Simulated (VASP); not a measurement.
**ZrMo14 (a cell with a defect): single point with PBE**

System: ZrMo14 (a cell with a defect).

```
Mo Zr
1.0
     6.56050    0.00000    0.00000
     0.00000    6.56050    0.00000
     0.00000    0.00000    6.56050
Mo Zr
14 1
Direct
  0.00115 0.00033 0.00090
  0.00251 0.00174 0.49868
  0.24804 0.24723 0.76095
  0.00229 0.49836 0.00206
  0.24793 0.76022 0.24759
  0.98255 0.50618 0.50679
  0.25191 0.73999 0.74048
  0.49899 0.00162 0.00214
  0.76114 0.24718 0.24769
  0.50670 0.98192 0.50663
  0.74064 0.25127 0.74043
  0.50701 0.50634 0.98232
  0.74068 0.74000 0.25173
  0.75062 0.74999 0.75029
  0.31829 0.31782 0.31802
```

```json
{
  "Program": "VASP 6.6.1",
  "Task": "single point",
  "Functional": "PBE",
  "Potentials or basis": "VASP PAW PBE potentials, release 64 (Mo_sv, Zr_sv)",
  "Cutoff": "400 eV",
  "k mesh": "3 × 3 × 3",
  "Occupations": "fermi-dirac, width 1 eV",
  "Spin": "no spin polarisation"
}
```

- Pressure: -8.7 GPa
- Largest force: 0.452 eV/Å
- Band gap on the k mesh: zero (bands 104 and 105 overlap by 0.72 eV)

Forces in eV/Å, atoms in the order of the input:
```
Mo   0.052  0.057  0.055
Mo  -0.039 -0.040 -0.014
Mo   0.124  0.127  0.050
Mo  -0.040 -0.016 -0.039
Mo   0.124  0.059  0.129
Mo  -0.105  0.038  0.034
Mo   0.065 -0.023 -0.024
Mo  -0.012 -0.037 -0.036
Mo   0.048  0.124  0.126
Mo   0.038 -0.101  0.032
Mo  -0.021  0.058 -0.023
Mo   0.038  0.035 -0.104
Mo  -0.020 -0.020  0.068
Mo   0.004  0.007  0.006
Zr  -0.255 -0.268 -0.260
```

Stress tensor (GPa, compression positive):
```
-8.64 -1.17 -1.20
-1.17 -8.70 -1.19
-1.20 -1.19 -8.74
```

Levels at points of the mesh, in eV from the Fermi level:
| k point | band 103 | band 104 | band 105 | band 106 | band 107 | band 108 | band 109 | band 110 |
| --- | --- | --- | --- | --- | --- | --- | --- | --- |
| (0.00, 0.00, 0.00) | -0.30 | -0.11 | -0.11 | 0.21 | 0.21 | 0.64 | 0.86 | 0.89 |

Wall time 50 min on 1 thread of Intel Xeon 8259CL (shared host), peak memory 0.46 GiB.

Caveat: the highest band isn't always empty, so the run may have too few bands; so wide a smearing shifts energies and pressures.

Checking the settings:

The output of the VASP run above holds a warning:

```
Your highest band is occupied at some k-points! Unless you are
performing a calculation for an insulator or semiconductor, without
unoccupied bands, you have included TOO FEW BANDS!! Please increase
the parameter NBANDS in file INCAR to ensure that the highest band
is unoccupied at all k-points. It is always recommended to include
a few unoccupied bands to accelerate the convergence of
molecular-dynamics runs (even for insulators or semiconductors),
since the presence of unoccupied bands improves wavefunction
prediction and helps to suppress 'band-crossings'.
```

With 117 bands the highest one wasn't always empty. A run without an empty band can't tell whether further states should be occupied, and if they should, its results are off.

So the calculation was run again with this line in the INCAR, all else as before:

```
NBANDS = 164
```

The warning no longer appears.

|  | first run | second run |
| --- | --- | --- |
| energy per atom, σ → 0 (eV) | -10.5771 | -10.3634 |
| pressure (GPa) | -8.69 | -0.31 |
| largest force on an atom (eV/Å) | 0.452 | 0.581 |

With the change the energy per atom rises by 0.2137 eV and the pressure rises by 8.38 GPa. As far as this setting goes, the second run's values are the better ones. The other settings and the input cell are as before, and weren't tested.

Both runs used VASP 6.6.1, the later one in a build with local bug fixes that don't change this comparison. The second took 7.4 min on one core of an Intel Xeon 6975P-C, on a shared host.

Command line:

```sh
cat potpaw_PBE.64/Mo_sv/POTCAR potpaw_PBE.64/Zr_sv/POTCAR > POTCAR
mpirun -np 1 vasp_std > vasp.out
```
